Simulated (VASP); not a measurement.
# Al6Ir (R-3) in VASP: further runs, part 2 of 2

VASP 6.6.1. Earlier steps stand in the parts before.

## (4) Relaxation of cell and atoms, PBE

This run uses another cell than the first one, of 17.62 Å³/atom, 1.199 times its volume.

Contents of INCAR:

```
SYSTEM = Al6Ir
ALGO     = Fast           ! electronic algorithm
EDIFF    = 1E-4           ! SCF threshold, eV
EDIFFG   = -0.08          ! ionic threshold
ENCUT    = 520            ! plane-wave cutoff, eV
GGA      = PE             ! functional
IBRION   = 2              ! ionic algorithm
ISIF     = 3              ! what is computed and relaxed
ISMEAR   = 0              ! smearing method
LASPH    = .True.         ! aspherical terms in the spheres
LCHARG   = .False.        ! write CHGCAR
LREAL    = .False.        ! projectors in reciprocal space
LWAVE    = .False.        ! write WAVECAR
NELM     = 60             ! most SCF steps
NSW      = 24             ! ionic steps
PREC     = Normal         ! precision mode
SIGMA    = 0.15           ! smearing width, eV
```

Contents of KPOINTS:

```
k-points
0
Gamma
  4 4 4
  0 0 0
```

Contents of POSCAR:

```
Al6Ir
1.0
    4.9778471500      0.0000000000      0.0000000000
    0.0000000000      4.9778471500      0.0000000000
    0.0000000000      0.0000000000      4.9778471500
Al Ir
6 1
Direct
    0.7628049900      0.0000000000      0.5000000000
    0.2371950100      0.0000000000      0.5000000000
    0.5000000000      0.7628049900      0.0000000000
    0.5000000000      0.2371950100      0.0000000000
    0.0000000000      0.5000000000      0.7628049900
    0.0000000000      0.5000000000      0.2371950100
    0.0000000000      0.0000000000      0.0000000000
```

Command:

```console
> cat potpaw_PBE.64/Al/POTCAR potpaw_PBE.64/Ir/POTCAR > POTCAR
> mpirun -np 1 vasp_std > vasp.out
```

Wall time 48 s (1 thread of Intel Xeon Platinum 8488C (Sapphire Rapids), shared host); peak memory 0.17 GiB.

It converged, with:

| Item | Value |
| --- | --- |
| Free energy | -32.0926 eV |
| Relaxed volume | 16.98 Å³/atom |
| Relaxed cell | a = 4.917 Å, b = 4.917 Å, c = 4.917 Å, α = 90.00°, β = 90.00°, γ = 90.00° |
| Space group after relaxing (to 0.05 Å) | Pm-3 (No. 200) |
| Energy gained by relaxing | 77.2 meV/atom |
| Ionic steps | 5 |
| Pressure after relaxing | 0.0 GPa |
| Largest force after relaxing | 0.042 eV/Å |
| Band gap on the k mesh | none (metal or under the smearing width) |

Forces on the atoms (eV/Å):
```
Al   0.042  0.000  0.000
Al  -0.042  0.000  0.000
Al   0.000  0.042  0.000
Al   0.000 -0.042  0.000
Al   0.000  0.000  0.042
Al   0.000  0.000 -0.042
Ir   0.000  0.000  0.000
```

The path:
| step | energy change (eV) | largest force (eV/Å) | pressure (GPa) | volume (Å³) |
| --- | --- | --- | --- | --- |
| 1 | 0.0000 | 2.0714 | -1.28 | 123.35 |
| 2 | -0.4983 | 0.5502 | -1.69 | 120.84 |
| 3 | -0.5253 | 0.0400 | -1.94 | 121.30 |
| 4 | -0.5367 | 0.0446 | 1.12 | 117.72 |
| 5 | -0.5403 | 0.0422 | -0.01 | 118.87 |

Final structure:
```cif
data_structure
_symmetry_space_group_name_H-M 'P 1'
_symmetry_Int_Tables_number 1
_cell_length_a 4.9169
_cell_length_b 4.9169
_cell_length_c 4.9169
_cell_angle_alpha 90.000
_cell_angle_beta 90.000
_cell_angle_gamma 90.000
_cell_volume 118.87
loop_
_atom_site_label
_atom_site_type_symbol
_atom_site_fract_x
_atom_site_fract_y
_atom_site_fract_z
_atom_site_occupancy
Al1 Al 0.74628 0.00000 0.50000 1
Al2 Al 0.25372 0.00000 0.50000 1
Al3 Al 0.50000 0.74628 0.00000 1
Al4 Al 0.50000 0.25372 0.00000 1
Al5 Al 0.00000 0.50000 0.74628 1
Al6 Al 0.00000 0.50000 0.25372 1
Ir1 Ir 0.00000 0.00000 0.00000 1
```

Levels at points of the mesh, in eV from the Fermi level:
```
           k point  band 9  band 10  band 11  band 12  band 13  band 14  band 15  band 16  band 17
(0.00, 0.00, 0.00)   -4.00    -3.52    -2.59    -2.59     0.74     0.74     0.74     1.21     1.21
(0.50, 0.00, 0.00)   -3.73    -3.25    -2.78    -2.46    -0.83    -0.52    -0.11     1.80     1.92
(0.50, 0.50, 0.00)   -3.25    -2.65    -2.27    -2.02    -0.93    -0.45     0.04     0.52     1.15
(0.50, 0.50, 0.50)   -3.85    -3.85    -2.49    -2.49    -2.49     3.66     3.66     3.66     4.83
```

Spin-orbit coupling is left out, which matters for the levels of Ir.

## (5) Relaxation of cell and atoms, PBE

This run uses another cell than the first one, of 16.51 Å³/atom, 1.123 times its volume.

INCAR is that of step 4.

KPOINTS is that of step 4.

Contents of POSCAR:

```
Al6Ir
1.0
    0.0000000000      3.8657063800      3.8657063800
    3.8657063800      0.0000000000      3.8657063800
    3.8657063800      3.8657063800      0.0000000000
Al Ir
6 1
Direct
    0.5688298200      0.9311701800      0.9311701800
    0.9311701800      0.5688298200      0.5688298200
    0.9311701800      0.9311701800      0.5688298200
    0.5688298200      0.5688298200      0.9311701800
    0.5688298200      0.9311701800      0.5688298200
    0.9311701800      0.5688298200      0.9311701800
    0.0000000000      0.0000000000      0.0000000000
```

Command:

```console
> cat potpaw_PBE.64/Al/POTCAR potpaw_PBE.64/Ir/POTCAR > POTCAR
> mpirun -np 1 vasp_std > vasp.out
```

Wall time 1.7 min (1 thread of Intel Xeon Platinum 8488C (Sapphire Rapids), shared host); peak memory 0.18 GiB.

Results (log left out):

```yaml
Free_energy: -32.0739 eV
Relaxed_volume: 16.90 Å³/atom
Relaxed_cell: a = 5.510 Å, b = 5.510 Å, c = 5.510 Å, α = 60.00°, β = 60.00°, γ = 60.00°
Space_group_after_relaxing_to_0.05_Å: Fm-3m (No. 225)
Energy_gained_by_relaxing: 3269.7 meV/atom
Ionic_steps: 15
Pressure_after_relaxing: 0.0 GPa
Largest_force_after_relaxing: 0.015 eV/Å
```

Forces on the atoms (eV/Å):
```
Al  -0.015  0.000  0.000
Al   0.015  0.000  0.000
Al   0.000  0.000 -0.015
Al   0.000  0.000  0.015
Al   0.000  0.015  0.000
Al   0.000 -0.015  0.000
Ir   0.000  0.000  0.000
```

Step by step:
```
step  energy change (eV)  largest force (eV/Å)  pressure (GPa)  volume (Å³)
   1              0.0000               21.8222           70.25       115.54
   2            -10.4542                0.7765           -4.85       283.72
   3            -11.4251                0.5599           -6.09       269.04
   4            -12.1887                0.3592           -7.57       255.50
   5             14.2958                0.1038            1.02       176.37
   6            -18.0857                0.1831          -15.04       178.72
   7            -22.4689                0.6435           -6.80       129.04
   8            -22.6848                0.7958           -1.52       121.54
   9            -22.7081                0.8455           -0.05       119.38
  10            -22.7066                0.8717            0.74       118.35
  11            -22.8488                0.3885            1.18       117.17
  12            -22.8760                0.0001            1.91       116.24
  13            -22.8769                0.0416            1.89       116.37
  14            -22.8820                0.0111           -1.30       119.83
  15            -22.8881                0.0148           -0.04       118.31
```

Final structure:
```yaml
crystal:
  lattice:
    - [0.00000, 3.89643, 3.89643]
    - [3.89643, 0.00000, 3.89643]
    - [3.89643, 3.89643, 0.00000]
  atoms:
    - { symbol: Al, position: [0.49984, 0.00016, 0.00016] }
    - { symbol: Al, position: [0.00016, 0.49984, 0.49984] }
    - { symbol: Al, position: [0.00016, 0.00016, 0.49984] }
    - { symbol: Al, position: [0.49984, 0.49984, 0.00016] }
    - { symbol: Al, position: [0.49984, 0.00016, 0.49984] }
    - { symbol: Al, position: [0.00016, 0.49984, 0.00016] }
    - { symbol: Ir, position: [0.00000, 0.00000, 0.00000] }
```

Levels at points of the mesh, in eV from the Fermi level:
```
           k point  band 9  band 10  band 11  band 12  band 13  band 14  band 15  band 16  band 17
(0.00, 0.00, 0.00)   -3.10    -3.10    -1.58    -1.58    -1.58    -1.18    -0.26    -0.26    -0.26
(0.50, 0.00, 0.00)   -3.59    -3.29    -1.68    -0.65    -0.65     0.61     0.61     1.35     1.58
(0.50, 0.50, 0.00)   -3.29    -1.76    -1.24     0.92     0.92     1.38     1.38     1.50     2.18
```

Caveat: the bands computed are all filled at some k points, so no gap is given. Spin-orbit coupling is left out, which matters for the levels of Ir.

## (6) Relaxation of cell and atoms, PBE

This run uses another cell than the first one, of 20.56 Å³/atom, 1.399 times its volume.

INCAR is that of step 5.

KPOINTS is that of step 5.

Contents of POSCAR:

```
Al6Ir
1.0
   -3.3147588900      3.3147588900      3.2745420100
    3.3147588900     -3.3147588900      3.2745420100
    3.3147588900      3.3147588900     -3.2745420100
Al Ir
6 1
Direct
    0.7128773300      0.7128773300      0.0000000000
    0.2871226700      0.2871226700      0.0000000000
    0.7098819000      0.0000000000      0.7098819000
    0.2901181000      0.0000000000      0.2901181000
    0.0000000000      0.7098819000      0.7098819000
    0.0000000000      0.2901181000      0.2901181000
    0.0000000000      0.0000000000      0.0000000000
```

Potentials or basis: VASP PAW PBE potentials, release 64 (Al, Ir).

Command:

```console
> cat potpaw_PBE.64/Al/POTCAR potpaw_PBE.64/Ir/POTCAR > POTCAR
> mpirun -np 1 vasp_std > vasp.out
```

OUTCAR:

```text
SYSTEM = Al6Ir
   EDIFF = 1E-4
   EDIFFG = -0.08
   ENCUT = 520
   GGA = PE
   IBRION = 2
   ISIF = 3
   ISMEAR = 0
   LASPH = .True.
   LREAL = .False.
   NELM = 60
   NSW = 24
   PREC = Normal

 ion  position               nearest neighbor table
   1  0.713  0.713  0.000-   7 1.88   6 2.69   3 2.69   5 2.69   4 2.69   2 2.79
   2  0.287  0.287  0.000-   7 1.88   6 2.69   4 2.69   5 2.69   3 2.69   1 2.79
   3  0.710  0.000  0.710-   7 1.92   1 2.69   2 2.69   5 2.72   6 2.72   4 2.78
   4  0.290  0.000  0.290-   7 1.92   2 2.69   1 2.69   5 2.72   6 2.72   3 2.78
   5  0.000  0.710  0.710-   7 1.92   1 2.69   2 2.69   3 2.72   4 2.72   6 2.78
   6  0.000  0.290  0.290-   7 1.92   2 2.69   1 2.69   3 2.72   4 2.72   5 2.78
   7  0.000  0.000  0.000-   1 1.88   2 1.88   3 1.92   4 1.92   5 1.92   6 1.92

  LATTYP: Found a body centered tetragonal cell.
 ALAT       =     6.6295177800
 C/A-ratio  =     0.9878673287

  Lattice vectors:

 A1 = (  -3.3147588900,   3.3147588900,   3.2745420100)
[... 818 lines left out ...]
      4      -0.1400      2.00000
      5      -0.1400      2.00000
      6      -0.0922      2.00000
[... 9 lines left out ...]
     16       7.4616      0.00000
     17       7.4647      0.00000

[... ionic steps 4 to 8 ...]

--------------------------------------- Ionic step        9  -------------------------------------------

 number of electron      27.0000010 magnetization

------------------------ aborting loop because EDIFF is reached ----------------------------------------
[... 77 lines left out ...]
--------------------------------------- Ionic step       11  -------------------------------------------

 number of electron      27.0000010 magnetization

 Free energy of the ion-electron system (eV)
  ---------------------------------------------------
  entropy T*S    EENTRO =        -0.07660779
  ext. energy  EPLUGINS =         0.00000000
  ---------------------------------------------------
  free energy    TOTEN  =       -29.30070447 eV

  energy without entropy =      -29.22409668  energy(sigma->0) =      -29.26240058

 E-fermi :   3.6968     XC(G=0):  -8.6041

 val. band max:        3.6840291482   @ k =   0.2500   0.2500   0.0000
 cond. band min:       4.2343113681   @ k =   0.5000   0.5000   0.5000
 fundamental gap:      0.5502822199
 Fermi energy:         3.6967608165
[... 292 lines left out ...]
  FREE ENERGIE OF THE ION-ELECTRON SYSTEM (eV)
  ---------------------------------------------------
  free  energy   TOTEN  =       -29.3007044737 eV

  energy  without entropy=      -29.2240966803  energy(sigma->0) =      -29.26240058

 reached required accuracy - stopping structural energy minimisation
```

Run time: 95 s. Hardware: 1 thread of Intel Xeon Platinum 8488C (Sapphire Rapids), shared host; peak memory 0.2 GiB.

What came out:

```yaml
Free_energy: -29.3007 eV
Relaxed_volume: 25.74 Å³/atom
Relaxed_cell: a = 6.163 Å, b = 6.163 Å, c = 6.163 Å, α = 109.48°, β = 109.48°, γ = 109.45°
Space_group_after_relaxing_to_0.05_Å: Im-3m (No. 229)
Energy_gained_by_relaxing: 2258.2 meV/atom
Ionic_steps: 11
Pressure_after_relaxing: 0.1 GPa
Largest_force_after_relaxing: 0.039 eV/Å
Band_gap_on_the_k_mesh: none (metal or under the smearing width)
```

Forces in eV/Å, atoms in the order of the input:
```
Al   0.000  0.000 -0.039
Al   0.000  0.000  0.039
Al   0.000 -0.023  0.000
Al   0.000  0.023  0.000
Al  -0.023  0.000  0.000
Al   0.023  0.000  0.000
Ir   0.000  0.000  0.000
```

Step by step:
```
step  energy change (eV)  largest force (eV/Å)  pressure (GPa)  volume (Å³)
   1              0.0000               17.8733           55.51       143.92
   2             23.0163               36.7475           13.12       348.95
   3            -13.0018                6.4537           -3.91       200.92
   4            -14.5550                4.7079           -2.96       189.45
   5            -15.5738                0.6877            5.16       167.26
   6            -15.6526                1.7199            2.47       172.57
   7            -15.6576                1.5282            3.03       171.67
   8            -15.8029                0.2040           -0.72       181.92
   9            -15.8066                0.0887            0.11       180.10
  10            -15.8067                0.0810           -0.10       180.42
  11            -15.8071                0.0394            0.05       180.21
```

Final structure:
```yaml
crystal:
  lattice:
    - [-3.55776, 3.55776, 3.55922]
    - [3.55776, -3.55776, 3.55922]
    - [3.55776, 3.55776, -3.55922]
  atoms:
    - { symbol: Al, position: [0.67093, 0.67093, 0.00000] }
    - { symbol: Al, position: [0.32907, 0.32907, 0.00000] }
    - { symbol: Al, position: [0.67083, 0.00000, 0.67083] }
    - { symbol: Al, position: [0.32917, 0.00000, 0.32917] }
    - { symbol: Al, position: [0.00000, 0.67083, 0.67083] }
    - { symbol: Al, position: [0.00000, 0.32917, 0.32917] }
    - { symbol: Ir, position: [0.00000, 0.00000, 0.00000] }
```

Caveat: the volume moved by over 15 % at a fixed basis, so the end points are rough. Spin-orbit coupling is left out, which matters for the levels of Ir.

The «fundamental gap» in VASP's log is the distance between the sampled levels on either side of the Fermi energy, which even a metal has on a finite mesh.

A second look at the settings:

The output of one of the VASP runs behind these results (Al6Ir, PBE, 4×4×4 mesh) holds a warning:

```
Your highest band is occupied at some k-points! Unless you are
performing a calculation for an insulator or semiconductor, without
unoccupied bands, you have included TOO FEW BANDS!! Please increase
the parameter NBANDS in file INCAR to ensure that the highest band
is unoccupied at all k-points. It is always recommended to include
a few unoccupied bands to accelerate the convergence of
molecular-dynamics runs (even for insulators or semiconductors),
since the presence of unoccupied bands improves wavefunction
prediction and helps to suppress 'band-crossings'.
```

With 17 bands the highest one wasn't always empty. A run without an empty band can't tell whether further states should be occupied, and if they should, its results are off.

The run was repeated with this line in the INCAR, and nothing else changed:

```
NBANDS = 24
```

The warning no longer appears.

|  | first run | second run |
| --- | --- | --- |
| energy per atom, σ → 0 (eV) | -4.5778 | -4.5777 |
| relaxed volume per atom (Å³) | 16.90 | 16.89 |
| relaxed length of the first cell vector (Å) | 5.510 | 5.509 |

Here the values hardly move, which could only be known by checking.

Both runs used VASP 6.6.1, the later one in a build with local bug fixes. The second took 112 s on one core of an Intel Xeon 6975P-C, on a shared host.
